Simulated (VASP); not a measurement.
Crystal: Si2Ge.

```
CELL_PARAMETERS angstrom
2.86861 0.00000 0.00000
-1.43431 2.48429 0.00000
0.00000 0.00000 13.70355
ATOMIC_POSITIONS crystal
Si 0.33333 0.66667 0.00000
Si 0.66667 0.33333 0.84547
Si 0.66667 0.33333 0.15453
Si 0.66667 0.33333 0.50000
Ge 0.33333 0.66667 0.67033
Ge 0.33333 0.66667 0.32967
```

- Program: VASP 6.6.1
- Task: relaxation of cell and atoms
- Functional: PBE
- Potentials or basis: VASP PAW PBE potentials, release 64 (Si, Ge_d)
- Cutoff: 500 eV
- k mesh: 18 × 18 × 4
- Occupations: gaussian, width 0.1 eV
- Spin: no spin polarisation

At the start: pressure -0.0 GPa; volume 16.28 Å³/atom.

How do energy, volume and symmetry change on relaxing?

Over 12 steps the energy falls by 5.0 meV/atom; space group P-6m2 (No. 187, to 0.1 Å) before and after.

The path:
```csv
step,energy change (eV),largest force (eV/Å),pressure (GPa),volume (Å³)
1,0.0000,0.0491,0.00,97.66
2,-0.0050,0.0477,0.01,97.65
3,-0.0224,0.0361,-0.02,97.62
4,-0.0073,0.1392,0.14,97.45
5,-0.0286,0.0714,-0.03,97.58
6,-0.0286,0.0796,-0.04,97.57
7,-0.0287,0.0763,-0.02,97.57
8,-0.0297,0.0395,0.05,97.51
9,-0.0301,0.0171,0.14,97.44
10,-0.0300,0.0096,-0.23,97.92
11,-0.0302,0.0137,-0.02,97.66
12,-0.0302,0.0094,-0.01,97.64
```

Final structure:
```xyz
6
Lattice="2.8215 0.0000 0.0000 -1.4108 2.4435 0.0000 0.0000 0.0000 14.1626" Properties=species:S:1:pos:R:3 pbc="T T T"
Si    0.0000    1.6290   14.1626
Si    1.4108    0.8145   12.0075
Si    1.4108    0.8145    2.1551
Si    1.4108    0.8145    7.0813
Ge    0.0000    1.6290    9.5157
Ge    0.0000    1.6290    4.6468
```

Caveat: the highest band isn't always empty, so the run may have too few bands.

The PBE cell relaxation behind this (6 atoms in its input) took 40 min on one MPI rank of Intel Xeon Platinum 8488C (Sapphire Rapids). Command: `mpirun -np 1 vasp_std > vasp.out`. The host was shared, so the time is rough.

Follow-up:

The output of the VASP run above holds a warning:

```
Your highest band is occupied at some k-points! Unless you are
performing a calculation for an insulator or semiconductor, without
unoccupied bands, you have included TOO FEW BANDS!! Please increase
the parameter NBANDS in file INCAR to ensure that the highest band
is unoccupied at all k-points. It is always recommended to include
a few unoccupied bands to accelerate the convergence of
molecular-dynamics runs (even for insulators or semiconductors),
since the presence of unoccupied bands improves wavefunction
prediction and helps to suppress 'band-crossings'.
```

With 26 bands the highest one wasn't always empty. A run without an empty band can't tell whether further states should be occupied, and if they should, its results are off.

So the calculation was run again with this line in the INCAR, all else as before:

```
NBANDS = 37
```

The warning no longer appears.

|  | first run | second run |
| --- | --- | --- |
| energy per atom, σ → 0 (eV) | -4.6079 | -4.6125 |
| relaxed volume per atom (Å³) | 16.27 | 16.24 |
| relaxed length of the first cell vector (Å) | 2.822 | 2.818 |
| relaxed length of the third cell vector (Å) | 14.163 | 14.167 |

With the change the energy per atom falls by 0.0046 eV. As far as this setting goes, the second run's values are the better ones. But the second run ends far from its input cell, whose plane waves it kept, so it should be relaxed again from there. The other settings and the input cell are as before, and weren't tested.

Both runs used VASP 6.6.1, the later one in a build with local bug fixes that don't change this comparison. The second took 33 min on one core of an Intel Xeon 6975P-C, on a shared host.
